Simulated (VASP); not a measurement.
# How thick must a slab of Pb(111) be?, part 3 of 7 (continued)

How many layers does a slab of Pb(111) need before surface energy, work function and relaxation settle?

VASP 6.6.1; PBE; plane waves and PAW (Pb).

So far. Step 4 (Surface relaxation, layers 4): The run ended after 9 ionic steps, 0.031 eV below its first step, once the forces on the free atoms met EDIFFG = -0.01. Step 5 (The vacuum level, layers 4): The vacuum level lies 3.87 eV above the Fermi level at the upper face; both faces agree, as the slab has next to no dipole.

### Step 7. The vacuum level, layers 5

Changes to INCAR since step 6:

```diff
@@ -15,7 +15,6 @@
 KPAR = 4
-IBRION = 2
-NSW = 50
-ISIF = 2
-EDIFFG = -0.01
-POTIM = 0.4
-MAXMIX = 40
+IDIPOL = 3
+LDIPOL = .TRUE.
+DIPOL = 0.5 0.5 0.5
+LVHAR = .TRUE.
+LVACPOTAV = .TRUE.
```

POSCAR

```
Pb
1.0
    3.5566619275      0.0000000000      0.0000000000
    1.7783309637      3.0801595819      0.0000000000
    0.0000000000      0.0000000000     26.6160092132
Pb
5
Direct
    0.6666666700      0.6666666700      0.2896223216
    0.0000000000      0.0000000000      0.3910724670
    0.3333333300      0.3333333300      0.5000000000
    0.6666666700      0.6666666700      0.6089275330
    0.0000000000      0.0000000000      0.7103776784
```

KPOINTS is that of step 6.

The run is started by

```
$ mpirun -np 4 vasp_std
```

Output:

```text
[... set-up lines as in an earlier step ...]
 entering main loop
       N       E                     dE             d eps       ncg     rms          rms(c)
DAV:   1     0.867717472161E+02    0.86772E+02   -0.45610E+03   608   0.604E+02
DAV:   2    -0.875101279684E+01   -0.95523E+02   -0.90358E+02   880   0.114E+02
DAV:   3    -0.172588131417E+02   -0.85078E+01   -0.84237E+01   800   0.423E+01
DAV:   4    -0.175897003091E+02   -0.33089E+00   -0.33017E+00   944   0.848E+00
[...]
RMM:  20    -0.174419395467E+02   -0.41678E-05   -0.34079E-07   381   0.170E-03    0.126E-03
RMM:  21    -0.174419410129E+02   -0.14662E-05   -0.10395E-07   314   0.125E-03    0.279E-04
RMM:  22    -0.174419411981E+02   -0.18520E-06   -0.11771E-08   238   0.108E-03
 [... a notice as in an earlier step ...]

   1 F= -.17441941E+02 E0= -.17441758E+02  d E =-.548297E-03
```

The job ended after 6 s (4 MPI ranks; peak memory 0.73 GiB).

Parts of OUTCAR (step 7):

```text
  Total        0.3537476      0.3537476     -0.0073851     -0.0000000      0.0000000      0.0000000
  in kB        1.9437719      1.9437719     -0.0405795     -0.0000000      0.0000000      0.0000000
  external PRESSURE =       1.2823215 kB  Pullay stress =       0.0000000 kB

 POSITION                                       TOTAL-FORCE (eV/Angst)
 -----------------------------------------------------------------------------------
      3.55666      2.05344      7.70859        -0.000000     -0.000000      0.000492
      0.00000      0.00000     10.40879         0.000000     -0.000000     -0.000514
      1.77833      1.02672     13.30800        -0.000000      0.000000     -0.000000
      3.55666      2.05344     16.20722        -0.000000     -0.000000      0.000514
      0.00000      0.00000     18.90742         0.000000      0.000000     -0.000492
 -----------------------------------------------------------------------------------
    total drift:                               -0.000002     -0.000001     -0.000015

  FREE ENERGIE OF THE ION-ELECTRON SYSTEM (eV)
  ---------------------------------------------------
  free  energy   TOTEN  =       -17.4419411981 eV

  energy  without entropy=      -17.4413929011  energy(sigma->0) =      -17.44175843

[... 2 parts as in an earlier step ...]

[... 1 further part left out ...]
[key lines of the parts left out:]
E-fermi :   0.9321
```

The vacuum level lies 3.53 eV above the Fermi level at the upper face; both faces agree, as the slab has next to no dipole.

The program found no field-free point at its default tolerance, but its printed level agrees with the flat part of the planar average.

### Step 8. Relaxing the slab, layers 6

System of this step: Pb(111). The cell holds 6 atoms: 6 Pb. Its edges and angles: a = 3.557 Å, b = 3.557 Å, c = 29.520 Å, α = 90.0°, β = 90.0°, γ = 60.0°. It derives from Pb. 6 layers of fcc Pb, cut at this functional's lattice. Vacuum lies along c.

INCAR

```
SYSTEM = Pb
PREC = Normal
ENCUT = 320
EDIFF = 1E-06
NELM = 120
ISMEAR = 1
SIGMA = 0.15
LREAL = .FALSE.
ALGO = Fast
GGA = PE
NBANDS = 18
LORBIT = 11
LWAVE = .FALSE.
LCHARG = .FALSE.
KPAR = 4
IBRION = 2
NSW = 50
ISIF = 2
EDIFFG = -0.01
POTIM = 0.4
MAXMIX = 40
```

POSCAR

```
Pb
1.0
    3.5566619275      0.0000000000      0.0000000000
    1.7783309637      3.0801595819      0.0000000000
    0.0000000000      0.0000000000     29.5200115165
Pb
6
Direct
    0.3333333300      0.3333333300      0.2540649400
    0.6666666700      0.6666666700      0.3524389600
    0.0000000000      0.0000000000      0.4508129900
    0.3333333300      0.3333333300      0.5491870100
    0.6666666700      0.6666666700      0.6475610400
    0.0000000000      0.0000000000      0.7459350600
```

KPOINTS is that of step 7.

The run is started by

```
$ mpirun -np 4 vasp_std
```

Output:

```text
[banner, memory and clock lines left out]
running    4 mpi-ranks, on    1 nodes
[...]
LDA part: xc-table for (Slater+PW92), standard interpolation
 POSCAR, INCAR and KPOINTS ok, starting setup
[...]
entering main loop
       N       E                     dE             d eps       ncg     rms          rms(c)
DAV:   1     0.103183213415E+03    0.10318E+03   -0.54375E+03   684   0.645E+02
DAV:   2    -0.952027985190E+01   -0.11270E+03   -0.10954E+03  1018   0.120E+02
DAV:   3    -0.206304625886E+02   -0.11110E+02   -0.10930E+02   814   0.452E+01
DAV:   4    -0.211438509709E+02   -0.51339E+00   -0.50955E+00  1076   0.971E+00
[...]
RMM:  21    -0.210313346543E+02   -0.93313E-05   -0.52683E-07   323   0.185E-03    0.116E-03
RMM:  22    -0.210313371231E+02   -0.24688E-05   -0.18555E-07   294   0.149E-03    0.231E-04
RMM:  23    -0.210313377034E+02   -0.58032E-06   -0.56928E-08   232   0.122E-03
|                                                                             |
[...]
|     prediction and helps to suppress 'band-crossings'.                      |
|                                                                             |

   1 F= -.21031338E+02 E0= -.21031530E+02  d E =-.210313E+02
[...]
|     Your highest band is occupied at some k-points! Unless you are          |
[... from here on, the cycles between the ionic steps are left out ...]
   2 F= -.21039291E+02 E0= -.21039541E+02  d E =-.795302E-02
[...]
|     Your highest band is occupied at some k-points! Unless you are          |
   3 F= -.21055672E+02 E0= -.21056010E+02  d E =-.243344E-01
   4 F= -.21051345E+02 E0= -.21050691E+02  d E =-.200075E-01
   5 F= -.21060146E+02 E0= -.21060353E+02  d E =-.288088E-01
   6 F= -.21060149E+02 E0= -.21060339E+02  d E =-.288113E-01
   7 F= -.21060846E+02 E0= -.21060988E+02  d E =-.696968E-03
   8 F= -.21061858E+02 E0= -.21061866E+02  d E =-.170904E-02
   9 F= -.21061873E+02 E0= -.21061865E+02  d E =-.172432E-02
  10 F= -.21061917E+02 E0= -.21061926E+02  d E =-.434219E-04
 trial-energy change:   -0.000043  1 .order   -0.000045   -0.000055   -0.000034
 step:   9.0126(harm=  9.0126)  dis= 0.00474  next Energy=   -21.061944 (dE=-0.706E-04)
 reached required accuracy - stopping structural energy minimisation
```

The job ended after 29 s (4 MPI ranks; peak memory 0.86 GiB; 1.8 min of CPU time).

Parts of OUTCAR (step 8):

```text
  Total       -0.9639218     -0.9639218      0.1719787      0.0000000     -0.0000000      0.0000000
  in kB       -4.7755134     -4.7755134      0.8520261      0.0000000     -0.0000000      0.0000000
  external PRESSURE =      -2.8996669 kB  Pullay stress =       0.0000000 kB

 POSITION                                       TOTAL-FORCE (eV/Angst)
 -----------------------------------------------------------------------------------
      1.77833      1.02672      7.55054         0.000000     -0.000000     -0.009060
      3.55666      2.05344     10.32784        -0.000000     -0.000000     -0.003167
      0.00000      0.00000     13.29807        -0.000000     -0.000000     -0.001430
      1.77833      1.02672     16.22194         0.000000      0.000000      0.001430
      3.55666      2.05344     19.19218         0.000000      0.000000      0.003167
      5.33499      3.08016     21.96947        -0.000000      0.000000      0.009060
 -----------------------------------------------------------------------------------
    total drift:                                0.000000      0.000000     -0.000015

  FREE ENERGIE OF THE ION-ELECTRON SYSTEM (eV)
  ---------------------------------------------------
  free  energy   TOTEN  =       -21.0619167843 eV

  energy  without entropy=      -21.0619431807  energy(sigma->0) =      -21.06192558

[... 1 part as in an earlier step ...]

[... 3 further parts left out ...]
[key lines of the parts left out:]
E-fermi :   1.1388
```

Step by step:

```csv
step,energy less that of the first step (eV),largest force (eV/Å)
1,0.0000,0.2694
2,-0.0080,0.2326
3,-0.0243,0.1157
4,-0.0200,0.1409
5,-0.0288,0.0668
6,-0.0288,0.0697
7,-0.0295,0.0535
8,-0.0305,0.0124
9,-0.0305,0.0137
10,-0.0306,0.0091
```

The atoms that moved most (Å):

```csv
atom,dx,dy,dz,length
Pb5,0.000,0.000,0.076,0.076
Pb2,0.000,0.000,-0.076,0.076
Pb6,0.000,0.000,-0.051,0.051
Pb1,0.000,0.000,0.051,0.051
Pb3,0.000,0.000,-0.010,0.010
Pb4,0.000,0.000,0.010,0.010
```

Final coordinates:

```
Pb
1.0
     3.55666    0.00000    0.00000
     1.77833    3.08016    0.00000
     0.00000    0.00000   29.52001
Pb
6
Cartesian
  1.7783 1.0267 7.5505
  3.5567 2.0534 10.3278
  0.0000 0.0000 13.2981
  1.7783 1.0267 16.2219
  3.5567 2.0534 19.1922
  0.0000 0.0000 21.9695
```

The run ended after 10 ionic steps, 0.031 eV below its first step, once the forces on the free atoms met EDIFFG = -0.01.

The program warns that the highest band is occupied in this run, so too few bands may distort its numbers.

### Step 9. The vacuum level, layers 6

Changes to INCAR since step 8:

```diff
@@ -15,7 +15,6 @@
 KPAR = 4
-IBRION = 2
-NSW = 50
-ISIF = 2
-EDIFFG = -0.01
-POTIM = 0.4
-MAXMIX = 40
+IDIPOL = 3
+LDIPOL = .TRUE.
+DIPOL = 0.5 0.5 0.5
+LVHAR = .TRUE.
+LVACPOTAV = .TRUE.
```

POSCAR

```
Pb
1.0
    3.5566619275      0.0000000000      0.0000000000
    1.7783309637      3.0801595819      0.0000000000
    0.0000000000      0.0000000000     29.5200115165
Pb
6
Direct
    0.3333333300      0.3333333300      0.2557769576
    0.6666666700      0.6666666700      0.3498588064
    0.0000000000      0.0000000000      0.4504763758
    0.3333333300      0.3333333300      0.5495236242
    0.6666666700      0.6666666700      0.6501411936
    0.0000000000      0.0000000000      0.7442230424
```

KPOINTS is that of step 8.

The run is started by

```
$ mpirun -np 4 vasp_std
```

Output:

```text
[... set-up lines as in an earlier step ...]
 entering main loop
       N       E                     dE             d eps       ncg     rms          rms(c)
DAV:   1     0.103756795544E+03    0.10376E+03   -0.54410E+03   684   0.645E+02
DAV:   2    -0.961917696400E+01   -0.11338E+03   -0.11019E+03  1026   0.120E+02
DAV:   3    -0.206425405293E+02   -0.11023E+02   -0.10839E+02   824   0.452E+01
DAV:   4    -0.211687819680E+02   -0.52624E+00   -0.52092E+00  1068   0.974E+00
[...]
RMM:  20    -0.210619136417E+02   -0.12108E-04   -0.70901E-07   507   0.225E-03    0.533E-04
RMM:  21    -0.210619179539E+02   -0.43122E-05   -0.24852E-07   375   0.144E-03    0.836E-04
RMM:  22    -0.210619187500E+02   -0.79613E-06   -0.50590E-08   321   0.124E-03
 [... a notice as in an earlier step ...]

 [... a notice as in an earlier step ...]

   1 F= -.21061919E+02 E0= -.21061928E+02  d E =0.275219E-04
```

Elapsed: 7.8 s, on 4 MPI ranks; peak memory 0.8 GiB; 28 s of CPU time.

Parts of OUTCAR (step 9):

```text
  Total       -0.9632891     -0.9632891      0.1727887      0.0000000      0.0000000      0.0000000
  in kB       -4.7723789     -4.7723789      0.8560390      0.0000000      0.0000000      0.0000000
  external PRESSURE =      -2.8962396 kB  Pullay stress =       0.0000000 kB

 POSITION                                       TOTAL-FORCE (eV/Angst)
 -----------------------------------------------------------------------------------
      1.77833      1.02672      7.55054        -0.000000     -0.000000     -0.009561
      3.55666      2.05344     10.32784         0.000000      0.000000     -0.002954
      0.00000      0.00000     13.29807         0.000000     -0.000000     -0.001777
      1.77833      1.02672     16.22194        -0.000000     -0.000000      0.001777
      3.55666      2.05344     19.19218         0.000000      0.000000      0.002954
      0.00000      0.00000     21.96947         0.000000      0.000000      0.009561
 -----------------------------------------------------------------------------------
    total drift:                                0.000000      0.000000     -0.000023

  FREE ENERGIE OF THE ION-ELECTRON SYSTEM (eV)
  ---------------------------------------------------
  free  energy   TOTEN  =       -21.0619187500 eV

  energy  without entropy=      -21.0619462719  energy(sigma->0) =      -21.06192792

[... 2 parts as in an earlier step ...]

[... 1 further part left out ...]
[key lines of the parts left out:]
E-fermi :   1.1387
```

The planar average of the electrostatic potential oscillates, so the rows of the table below give means over windows of 2.9 Å about each position, cut where the curve ends. Its maxima inside the range that stand out by 2 % of the span (Å: eV): 9.0: 1.19, 11.8: 1.74, 14.8: 1.63, 17.7: 1.74, 20.6: 1.19. Its minima: 7.6: -10.1, 10.3: -10.1, 13.3: -10.1, 16.2: -10.1, 19.2: -10.1, 21.9: -10.1.

Zero at the Fermi level. The planar average of the electrostatic potential by height; means over each step:

```csv
height (Å),planar average of the electrostatic potential (eV)
1.45,3.81
4.35,3.71
7.25,-4.27
10.15,-4.64
13.05,-4.51
15.95,-4.54
18.85,-4.50
21.75,-4.60
24.65,3.47
27.55,3.80
```

The program warns that the highest band is occupied in this run, so too few bands may distort its numbers.

The vacuum level lies 3.80 eV above the Fermi level at the upper face; both faces agree, as the slab has next to no dipole.

The program found no field-free point at its default tolerance, but its printed level agrees with the flat part of the planar average.

### A check: too few bands

The log of the relaxation in step 8 has this warning:

```text
|     Your highest band is occupied at some k-points! Unless you are          |
|     performing a calculation for an insulator or semiconductor, without     |
|     unoccupied bands, you have included TOO FEW BANDS!! Please increase     |
|     the parameter NBANDS in file INCAR to ensure that the highest band      |
|     is unoccupied at all k-points. It is always recommended to include      |
|     a few unoccupied bands to accelerate the convergence of                 |
|     molecular-dynamics runs (even for insulators or semiconductors),        |
|     since the presence of unoccupied bands improves wavefunction            |
|     prediction and helps to suppress 'band-crossings'.                      |
```

With 18 bands, the top one holds electrons at some k points. With no empty band above it, the run can't tell whether further states should hold some too. If they should, the Fermi level and all that follows from it are off.

The rerun has more bands. Changes to INCAR:

```diff
-NBANDS = 18
+NBANDS = 40
```

The runs side by side:

| run | bands | energy (eV) | Fermi energy (eV) | wall time |
| --- | --- | --- | --- | --- |
| first run | 18 | -21.0619 | 1.139 | 29 s |
| the same again | 18 | -21.0619 | 1.139 | 78 s |
| test | 32 | -21.0619 | 1.138 | 1.8 min |
| rerun | 40 | -21.0619 | 1.138 | 2.1 min |

The last two rows agree within 0.001 eV, so these results are converged in this setting to about that. The warning on the bands is gone from the rerun's log. The first run was on 4 MPI ranks of Intel Xeon 6975P-C (Granite Rapids), shared host. The new runs used another build of VASP 6.6.1, on 4 MPI ranks of AMD EPYC (Zen 3) in a virtual machine, shared host.

The Fermi energy goes from 1.139 to 1.138 eV. The other numbers above are still those of the first settings.

### Rerun: too few bands

The log of the work-function run in step 9 has this warning:

```text
|     Your highest band is occupied at some k-points! Unless you are          |
|     performing a calculation for an insulator or semiconductor, without     |
|     unoccupied bands, you have included TOO FEW BANDS!! Please increase     |
|     the parameter NBANDS in file INCAR to ensure that the highest band      |
|     is unoccupied at all k-points. It is always recommended to include      |
|     a few unoccupied bands to accelerate the convergence of                 |
|     molecular-dynamics runs (even for insulators or semiconductors),        |
|     since the presence of unoccupied bands improves wavefunction            |
|     prediction and helps to suppress 'band-crossings'.                      |
```

With 18 bands, the top one holds electrons at some k points. With no empty band above it, the run can't tell whether further states should hold some too. If they should, the Fermi level and all that follows from it are off.

The log of the same run has this warning:

```text
|     Did not find any points to average over, which means that no vacuum     |
|     field-free region was found. Please increase the size of  your cell     |
|     in the dimension of the dipole correction to obtain accurate            |
|     workfunction values.                                                    |
```

Levels are measured from the potential in the vacuum, so it has to be flat there. Widening the vacuum shows whether it was wide enough.

The rerun has more bands and has 16 Å more vacuum, with the slab unchanged. Changes to INCAR:

```diff
-NBANDS = 18
+NBANDS = 40
```

Before and after:

| run | bands | cell height (Å) | work function, upper face (eV) | wall time |
| --- | --- | --- | --- | --- |
| first run | 18 | 29.5 | 3.804 | 7.8 s |
| the same again | 18 | 29.5 | 3.804 | 19 s |
| test | 32 | 37.5 | 3.806 | 34 s |
| rerun | 40 | 45.5 | 3.805 | 52 s |

The last two rows agree within 0.001 eV, so these results are converged in these settings to about that. The warning on the bands is gone from the rerun's log. The warning on the vacuum is gone from the rerun's log. The first run was on 4 MPI ranks of Intel Xeon 6975P-C (Granite Rapids), shared host. The new runs used another build of VASP 6.6.1, on 4 MPI ranks of AMD EPYC (Zen 5) in a virtual machine, shared host.

The work function at the upper face goes from 3.804 to 3.805 eV (0.0 %). The other numbers above are still those of the first settings.

(Part 3 of 7 ends here.)

[Lines on the potential files, build, host, timing and source positions are cut from VASP's logs without a mark.]

[Logs are printed without paths, hosts, clocks, repeated set-up lines and the standing remarks that a program may print on its own settings, such as how far it seeks lower states.]

[Hosts, paths, dates, database ids (printed as entryN), source tags and the programs' standing remarks are cut or masked in the printed files.]

[Runs that stopped without an error message from VASP are left out.]

[In band tables of VASP the shares of atoms and orbitals are scaled to a sum of 1 inside the atoms' spheres.]
